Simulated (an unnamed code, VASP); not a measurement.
# Co6BiN2 in two plane-wave programs, part 2 of 2

One calculation is typed for both programs; each brings its own data sets and cutoff. How far apart do they land? The cell is invented: As first built, before any earlier steps moved the atoms: it takes the Fe2N structure with some of its atoms replaced by other elements, volume scaled by an estimate. It may not be a known or stable phase. The cell comes out of the VASP series on this material, whose earlier steps may have relaxed, scaled or displaced it; both programs get it as it stands.

VASP 6.6.1 and the unnamed code.

So far: The structure; the unnamed code: relaxation of cell and atoms, PBE.

**3. VASP: relaxation of cell and atoms, PBE**

Level of this step: PBE, spin-polarised from a ferromagnetic start; plane waves and PAW (Bi_d, Co, N); invented cell (VASP).

The same cell, functional, mesh and smearing now go to VASP, with its own data sets and cutoff.

Lines of VASP's logs that name or quote its potential files are left out.

INCAR reads:

```
SYSTEM = Co6BiN2
PREC = Accurate
ENCUT = 560
EDIFF = 1E-06
NELM = 100
ISMEAR = -1
SIGMA = 0.05
LREAL = .FALSE.
ALGO = Normal
GGA = PE
NBANDS = 53
ISPIN = 2
MAGMOM = 0 2 2 2 2 2 2 0 0
LMAXMIX = 4
LORBIT = 11
LWAVE = .FALSE.
LCHARG = .FALSE.
KPAR = 4
IBRION = 2
NSW = 60
ISIF = 3
EDIFFG = -0.01
```

POSCAR reads:

```
Co6BiN2
1.0
    5.0422603916      0.0000000000      0.0000000000
   -2.5211301958      4.3667254723      0.0000000000
    0.0000000000      0.0000000000      4.8560244645
Bi Co N
1 6 2
Direct
    0.0000000000      0.0000000000      0.5000000000
    0.5013361215      0.0000000000      0.2495827157
    1.0000000000      0.5013361216      0.2495827157
    0.4986638785      0.4986638784      0.2495827157
    0.0000000000      0.4986638784      0.7504172843
    0.4986638785      0.0000000000      0.7504172843
    0.5013361215      0.5013361216      0.7504172843
    0.6666666700      0.3333333300      0.0000000000
    0.3333333300      0.6666666700      0.0000000000
```

KPOINTS reads:

```
Automatic mesh
0
Gamma
5 5 5
0 0 0
```

The projector-augmented-wave data sets are Bi_d, Co and N (PBE family, release 64).

Run with:

```bash
$ mpirun -np 4 vasp_std
```

Numbers of over 12 decimals in the logs are rounded to 6 here.

The program printed:

```text
[banner, memory and clock lines left out]
running    4 mpi-ranks, on    1 nodes
 distrk:  each k-point on    1 cores,    4 groups
 distr:  one band on    1 cores,    1 groups

 POSCAR found type information on POSCAR BiCoN
 POSCAR found :  3 types and       9 ions
 LDA part: xc-table for (Slater+PW92), standard interpolation
 POSCAR, INCAR and KPOINTS ok, starting setup
 FFT: planning ... GRIDC
 FFT: planning ... GRID_SOFT
 FFT: planning ... GRID
 WAVECAR not read
 entering main loop
       N       E                     dE             d eps       ncg     rms          rms(c)
DAV:   1     0.820739059068E+03    0.82074E+03   -0.37040E+04  4036   0.209E+03
DAV:   2     0.566120216577E+02   -0.76413E+03   -0.72335E+03  4028   0.480E+02
DAV:   3    -0.604128337589E+02   -0.11702E+03   -0.10957E+03  4440   0.205E+02
DAV:   4    -0.686553782917E+02   -0.82425E+01   -0.80265E+01  4710   0.534E+01
DAV:   5    -0.689047709112E+02   -0.24939E+00   -0.24891E+00  4835   0.938E+00    0.338E+01
DAV:   6    -0.683941982978E+02    0.51057E+00   -0.92297E+01  5352   0.936E+01    0.261E+01
DAV:   7    -0.613181682530E+02    0.70760E+01   -0.30982E+01  5241   0.643E+01    0.108E+01
DAV:   8    -0.615716746399E+02   -0.25351E+00   -0.43796E+00  4858   0.118E+01    0.422E+00
DAV:   9    -0.615125785741E+02    0.59096E-01   -0.15628E-01  5551   0.293E+00    0.115E+00
DAV:  10    -0.615122496985E+02    0.32888E-03   -0.60111E-02  5145   0.134E+00    0.519E-01
DAV:  11    -0.615112400918E+02    0.10096E-02   -0.40857E-03  5569   0.489E-01    0.211E-01
DAV:  12    -0.615114618813E+02   -0.22179E-03   -0.70841E-04  4446   0.197E-01    0.948E-02
DAV:  13    -0.615116141904E+02   -0.15231E-03   -0.18990E-04  5271   0.126E-01    0.629E-02
DAV:  14    -0.615116950873E+02   -0.80897E-04   -0.76071E-05  5324   0.681E-02    0.591E-02
DAV:  15    -0.615117259305E+02   -0.30843E-04   -0.13950E-05  4941   0.272E-02    0.573E-02
DAV:  16    -0.615118463218E+02   -0.12039E-03   -0.16512E-04  5172   0.125E-01    0.451E-02
DAV:  17    -0.615119419987E+02   -0.95677E-04   -0.33124E-04  5293   0.165E-01    0.203E-02
DAV:  18    -0.615119607314E+02   -0.18733E-04   -0.92491E-05  5517   0.691E-02    0.106E-02
DAV:  19    -0.615119629955E+02   -0.22641E-05   -0.74591E-06  4502   0.185E-02    0.373E-03
DAV:  20    -0.615119634641E+02   -0.46858E-06   -0.54599E-07  2350   0.441E-03
   1 F= -.61511963E+02 E0= -.61466196E+02  d E =-.615120E+02  mag=     0.8708
[... from here on, the cycles between the ionic steps are left out ...]
   2 F= -.61512429E+02 E0= -.61466640E+02  d E =-.465091E-03  mag=     0.8131
   3 F= -.61512462E+02 E0= -.61466687E+02  d E =-.498890E-03  mag=     0.8013
   4 F= -.61512509E+02 E0= -.61466755E+02  d E =-.468255E-04  mag=     0.7902
   5 F= -.61512516E+02 E0= -.61466715E+02  d E =-.540720E-04  mag=     0.7851
   6 F= -.61512563E+02 E0= -.61466740E+02  d E =-.466722E-04  mag=     0.7862
   7 F= -.61512572E+02 E0= -.61466731E+02  d E =-.557109E-04  mag=     0.7951
   8 F= -.61512584E+02 E0= -.61466771E+02  d E =-.672652E-04  mag=     0.7973
   9 F= -.61512621E+02 E0= -.61466812E+02  d E =-.376517E-04  mag=     0.7975
 ZBRENT: can't locate minimum, use default step
 trial-energy change:   -0.000038  1 .order   -0.000038   -0.000040   -0.000036
 step:   2.0376(harm=  5.4002)  dis= 0.00286  next Energy=   -61.512795 (dE=-0.211E-03)
 bond charge predicted
       N       E                     dE             d eps       ncg     rms          rms(c)
DAV:   1    -0.615125649173E+02    0.56786E-04   -0.11440E-01  4028   0.136E+00    0.708E-02
DAV:   2    -0.615127143521E+02   -0.14943E-03   -0.21527E-03  5701   0.308E-01    0.437E-02
DAV:   3    -0.615126964395E+02    0.17913E-04   -0.93618E-05  4680   0.994E-02    0.317E-02
DAV:   4    -0.615126837113E+02    0.12728E-04   -0.57280E-05  5263   0.739E-02    0.143E-02
DAV:   5    -0.615126805513E+02    0.31601E-05   -0.13798E-05  4280   0.355E-02    0.480E-03
DAV:   6    -0.615126806311E+02   -0.79814E-07   -0.10441E-06  2174   0.763E-03
  10 F= -.61512681E+02 E0= -.61466870E+02  d E =-.969401E-04  mag=     0.7952
 curvature:  -4.70 expect dE=-0.496E-04 dE for cont linesearch -0.494E-05
 trial: gam=-0.11562 g(F)=  0.804E-06 g(S)=  0.974E-05 ort = 0.165E-04 (trialstep = 0.815E+00)
 search vector abs. value=  0.102E-04
 reached required accuracy - stopping structural energy minimisation
```

From OUTCAR (step 3):

```text
ion  position               nearest neighbor table
   1  0.000  0.000  0.500-   3 2.79   5 2.79   4 2.79   7 2.79   6 2.79   2 2.79   7 2.81   4 2.81
                             5 2.81   3 2.81   6 2.81   2 2.81
   2  0.501  0.000  0.250-   8 1.89   9 1.89   6 2.42   6 2.43   4 2.52   3 2.52   3 2.52   4 2.52
                             1 2.79   1 2.81
   3  0.000  0.501  0.250-   8 1.89   9 1.89   5 2.42   5 2.43   2 2.52   2 2.52   4 2.52   4 2.52
                             1 2.79   1 2.81
   4  0.499  0.499  0.250-   8 1.89   9 1.89   7 2.42   7 2.43   2 2.52   2 2.52   3 2.52   3 2.52
                             1 2.79   1 2.81
   5  0.000  0.499  0.750-   9 1.89   8 1.89   3 2.42   3 2.43   6 2.52   6 2.52   7 2.52   7 2.52
                             1 2.79   1 2.81
   6  0.499  0.000  0.750-   9 1.89   8 1.89   2 2.42   2 2.43   7 2.52   5 2.52   5 2.52   7 2.52
                             1 2.79   1 2.81
   7  0.501  0.501  0.750-   9 1.89   8 1.89   4 2.42   4 2.43   6 2.52   6 2.52   5 2.52   5 2.52
                             1 2.79   1 2.81
   8  0.667  0.333  0.000-   2 1.89   6 1.89   3 1.89   5 1.89   4 1.89   7 1.89
   9  0.333  0.667  0.000-   6 1.89   2 1.89   5 1.89   3 1.89   7 1.89   4 1.89

  LATTYP: Found a hexagonal cell.
 ALAT       =     5.0422603916
 C/A-ratio  =     0.9630649922

 Subroutine GETGRP returns: Found 12 space group operations
 (whereof 12 operations were pure point group operations)

The static configuration has the point symmetry D_3d.

 Found     19 irreducible k-points:

   k-points           NKPTS =     19   k-points in BZ     NKDIM =     19   number of bands    NBANDS=     53

   dimension x,y,z NGX =    40 NGY =   40 NGZ =   40
   dimension x,y,z NGXF=    80 NGYF=   80 NGZF=   80

   ENCUT  =  560.0 eV  41.16 Ry    6.42 a.u.   9.73  9.73  9.37*2*pi/ulx,y,z

   NELECT =      79.0000    total number of electrons

 k-points in reciprocal lattice and weights: Automatic mesh
   0.00000000  0.00000000  0.00000000       0.008
   0.20000000  0.00000000  0.00000000       0.048
   0.40000000  0.00000000  0.00000000       0.048
   0.20000000  0.20000000  0.00000000       0.048
   0.40000000  0.20000000  0.00000000       0.048
   0.00000000  0.00000000  0.20000000       0.016
   0.20000000  0.00000000  0.20000000       0.096
   0.40000000  0.00000000  0.20000000       0.096
   0.20000000  0.20000000  0.20000000       0.048
[...]
0.40000000  0.20000000  0.40000000       0.048
  -0.20000000 -0.40000000  0.40000000       0.048

 average (electrostatic) potential at core
       1-101.4719       2 -78.9002       3 -78.9002       4 -78.9002       5 -78.9002
       6 -78.9002       7 -78.9002       8 -61.1868       9 -61.1868

 E-fermi :   9.4980

 spin component 1
 k-point     1 :       0.0000    0.0000    0.0000
  band No.  band energies     occupation
    ...
     32       8.9080      0.99999
     33       8.9080      0.99999
     34       9.2958      0.98278
     35       9.2958      0.98278
     36       9.4053      0.86461
     37       9.4988      0.49603
     38       9.5058      0.46146
     39       9.5058      0.46146
     40       9.5335      0.32980
     41       9.7772      0.00374
    ...

 k-point     2 :       0.2000    0.0000    0.0000
  band No.  band energies     occupation
    ...
     35       9.2581      0.99182
     36       9.2754      0.98848
     37       9.3772      0.91804
     38       9.4607      0.67861
     39       9.4903      0.53876
     40       9.6815      0.02487
     41       9.9950      0.00005
     42      10.0167      0.00003
     43      10.3366      0.00000
     44      10.3696      0.00000
    ...

 k-point     3 :       0.4000    0.0000    0.0000
  band No.  band energies     occupation
    ...
     35       8.9291      0.99999
     36       9.0286      0.99992
     37       9.1515      0.99902
     38       9.2112      0.99679
     39       9.4117      0.84905
     40       9.7664      0.00464
     41      10.0114      0.00003
     42      10.3802      0.00000
     43      10.5914      0.00000
     44      10.6978      0.00000
    ...

 k-point     4 :       0.2000    0.2000    0.0000
  band No.  band energies     occupation
    ...
     35       9.0547      0.99986
     36       9.2421      0.99406
     37       9.3210      0.97182
     38       9.3920      0.89285
     39       9.4535      0.70920
     40       9.5507      0.25874
     41       9.6654      0.03397
     42      10.2137      0.00000
     43      10.4139      0.00000
     44      10.6586      0.00000
    ...

 k-point     5 :       0.4000    0.2000    0.0000
  band No.  band energies     occupation
    ...
     35       8.9480      0.99998
     36       9.0280      0.99992
     37       9.1786      0.99832
     38       9.2201      0.99616
     39       9.3421      0.95764
     40       9.5414      0.29572
     41       9.6226      0.07653
     42      10.4204      0.00000
     43      10.4236      0.00000
     44      10.8071      0.00000
    ...

 k-point     6 :       0.0000    0.0000    0.2000
  band No.  band energies     occupation
    ...
     35       9.1683      0.99864
     36       9.3140      0.97541
     37       9.3140      0.97541
     38       9.3620      0.93825
     39       9.4090      0.85572
     40       9.5678      0.19856
     41       9.7849      0.00322
     42       9.8506      0.00087
     43      10.1819      0.00000
     44      10.1819      0.00000
    ...

  Total       -0.0153276     -0.0153276     -0.0366989      0.0000000      0.0000000      0.0000000
  in kB       -0.2296032     -0.2296032     -0.5497385      0.0000000      0.0000000      0.0000000
  external PRESSURE =      -0.3363150 kB  Pullay stress =       0.0000000 kB

  energy-cutoff  :      560.00
  volume of cell :      106.96
      direct lattice vectors                 reciprocal lattice vectors
     5.037677865  0.000000000  0.000000000     0.198504157  0.114606432 -0.000000000
    -2.518838933  4.362756888 -0.000000000     0.000000000  0.229212864  0.000000000
     0.000000000  0.000000000  4.866492165    -0.000000000  0.000000000  0.205486820

 POSITION                                       TOTAL-FORCE (eV/Angst)
 -----------------------------------------------------------------------------------
      0.00000      0.00000      2.43325        -0.000000      0.000000     -0.000000
      2.51919      0.00000      1.21309        -0.001273      0.000000      0.001075
      3.77808      2.18169      1.21309         0.000637     -0.001103      0.001075
      1.25924      2.18107      1.21309         0.000637      0.001103      0.001075
     -1.25924      2.18107      3.65340        -0.000637      0.001103     -0.001075
      2.51848      0.00000      3.65340         0.001273      0.000000     -0.001075
      1.25960      2.18169      3.65340        -0.000637     -0.001103     -0.001075
      2.51884      1.45425      0.00000        -0.000000      0.000000     -0.000000
     -0.00000      2.90850      0.00000        -0.000000     -0.000000     -0.000000
 -----------------------------------------------------------------------------------
    total drift:                               -0.000000      0.000000      0.000000

  FREE ENERGIE OF THE ION-ELECTRON SYSTEM (eV)
  ---------------------------------------------------
  free  energy   TOTEN  =       -61.5126806311 eV

  energy  without entropy=      -61.4210602565  energy(sigma->0) =      -61.46687044

 reached required accuracy - stopping structural energy minimisation

 total charge
# of ion       s       p       d       tot
------------------------------------------
    1        1.439   1.424  10.009  12.872
    2        0.425   0.544   7.480   8.450
    3        0.425   0.544   7.480   8.450
    4        0.425   0.544   7.480   8.450
    5        0.425   0.544   7.480   8.450
    6        0.425   0.544   7.480   8.450
    7        0.425   0.544   7.480   8.450
    8        1.240   2.455   0.000   3.695
    9        1.240   2.455   0.000   3.695
--------------------------------------------------
tot          6.472   9.597  54.890  70.959

 magnetization (x)
# of ion       s       p       d       tot
------------------------------------------
    1        0.003  -0.010  -0.001  -0.008
    2        0.000   0.001   0.136   0.137
    3        0.000   0.001   0.136   0.137
    4        0.000   0.001   0.136   0.137
    5        0.000   0.001   0.136   0.137
    6        0.000   0.001   0.136   0.137
    7        0.000   0.001   0.136   0.137
    8       -0.000  -0.005   0.000  -0.005
    9       -0.000  -0.005   0.000  -0.005
--------------------------------------------------
tot          0.003  -0.014   0.816   0.805

[... 6 further parts left out ...]
```

**4. Side by side**

Known differences besides the PAW data sets themselves: both relaxations stop at a tolerance, which leaves soft axes loose, and VASP keeps its plane-wave basis; the data sets hold 127 valence electrons in the unnamed code (default PAW (the set named soft_2) files) and 79 in VASP; the cutoff is 420 eV in the unnamed code and 560 eV in VASP; VASP leaves aspherical gradient terms in its spheres out (LASPH is not set), the unnamed code keeps them; the unnamed code adds a Pulay correction to the stress that steers its cell, VASP none; site moments are counted in spheres of each program's own size. Total energies have different zeros and are not compared.

Compared:

| quantity | unnamed code | VASP | difference |
| --- | --- | --- | --- |
| volume (Å³) | 106.98 | 106.96 | +0.02 % |
| edge a after relaxation, in the typed setting (Å) | 5.035 | 5.038 | -0.05 % |
| edge c after relaxation, in the typed setting (Å) | 4.872 | 4.867 | +0.12 % |
| total moment (μB) | 0.65 | 0.80 | -0.14 |
| moment on Co2 (μB) | 0.11 | 0.14 | -0.03 |
| moment on Co3 (μB) | 0.11 | 0.14 | -0.03 |
| moment on Co4 (μB) | 0.11 | 0.14 | -0.03 |
| moment on Co5 (μB) | 0.11 | 0.14 | -0.03 |
| moment on Co7 (μB) | 0.11 | 0.14 | -0.03 |
| moment on Co6 (μB) | 0.11 | 0.14 | -0.03 |

The walks stopped with 0.02 GPa left in the unnamed code and -0.03 GPa in VASP; each walk ends within a tolerance, so the volume difference is uncertain by about these residues over the bulk modulus, most in soft cells.

**5. Outcome**

| Property | Result |
| --- | --- |
| difference in edge c after relaxation, in the typed setting (relaxation of cell and atoms, PBE) | 0.12 % |

The difference in edge c after relaxation, in the typed setting is 0.12 % (relaxation of cell and atoms, PBE), within the 1.2 % picked in this series as the mark of a large difference, as far as the stopping tolerances let one tell. How closely two codes agree says nothing of how well the functional describes the real material.

**Going back: LASPH was left off**

The input of VASP's cell relaxation in step 3 doesn't set LASPH, which is off by default. Inside the PAW spheres, exchange and correlation then miss part of what the density's non-spherical shape contributes. That usually matters most for d and f shells, such as those of Co, and VASP doesn't warn of it.

The rerun turns LASPH on. Its thresholds are tighter too, and the first input is also run with tightened thresholds, to tell their effect from the setting's. Changes to INCAR:

```diff
-EDIFF = 1E-06
+EDIFF = 1E-08
-NELM = 100
+NELM = 300
-NSW = 60
+NSW = 200
-EDIFFG = -0.01
+EDIFFG = -0.0035
+LASPH = .TRUE.
```

Started by `mpirun -np 4 vasp_std`, it ends with:

```text
DAV:   9    -0.615478949349E+02   -0.80909E-07   -0.23203E-08  3327   0.156E-03    0.382E-04
DAV:  10    -0.615478949638E+02   -0.28888E-07   -0.86191E-09  2244   0.663E-04    0.441E-04
DAV:  11    -0.615478949688E+02   -0.50013E-08   -0.18304E-09  2164   0.278E-04
  12 F= -.61547895E+02 E0= -.61502219E+02  d E =-.120240E-04  mag=     0.6215
 curvature:  -0.45 expect dE=-0.215E-06 dE for cont linesearch -0.647E-07
 trial: gam= 0.00000 g(F)=  0.104E-06 g(S)=  0.372E-06 ort =-0.340E-05 (trialstep = 0.163E+01)
 search vector abs. value=  0.476E-06
 reached required accuracy - stopping structural energy minimisation
```

The runs of the test:

| run | LASPH | volume (Å³/atom) | lattice constant a (Å) | moment of the cell (μB) | largest atomic moment (μB) |
| --- | --- | --- | --- | --- | --- |
| first run | off | 11.884 | 5.038 | 0.796 | 0.137 |
| tighter thresholds | off | 11.880 | 5.037 | 0.792 | 0.137 |
| rerun | on | 11.877 | 5.034 | 0.622 | 0.107 |

The first run was on 4 MPI ranks of Intel Xeon Platinum 8375C at 2.90GHz (Ice Lake), shared host. The new runs used another build of VASP 6.6.1, on 4 MPI ranks of AMD EPYC (Zen 3) in a virtual machine, shared host.

The moment of the cell goes from 0.796 to 0.622 μB (-21.9 %). The new values replace the first ones. The other numbers above are still those of the first settings.

Beside the unnamed code, whose run is unchanged (differences are the unnamed code less VASP):

| quantity | unnamed code | VASP, first | VASP, rerun | difference, first | difference, rerun |
| --- | --- | --- | --- | --- | --- |
| volume (Å³/atom) | 11.887 | 11.884 | 11.877 | +0.002 | +0.010 |
| moment of the cell (μB) | 0.655 | 0.796 | 0.622 | -0.141 | +0.033 |

The rerun lies closer to the unnamed code in some rows, and farther from it in others.

[Lines on the potential files, build, host, timing and source positions are cut from VASP's logs without a mark.]

[Logs are printed without paths, hosts, clocks, repeated set-up lines and the standing remarks that a program may print on its own settings, such as how far it seeks lower states.]

[Hosts, paths, dates, database ids (printed as entryN), source tags and the programs' standing remarks are cut or masked in the printed files.]
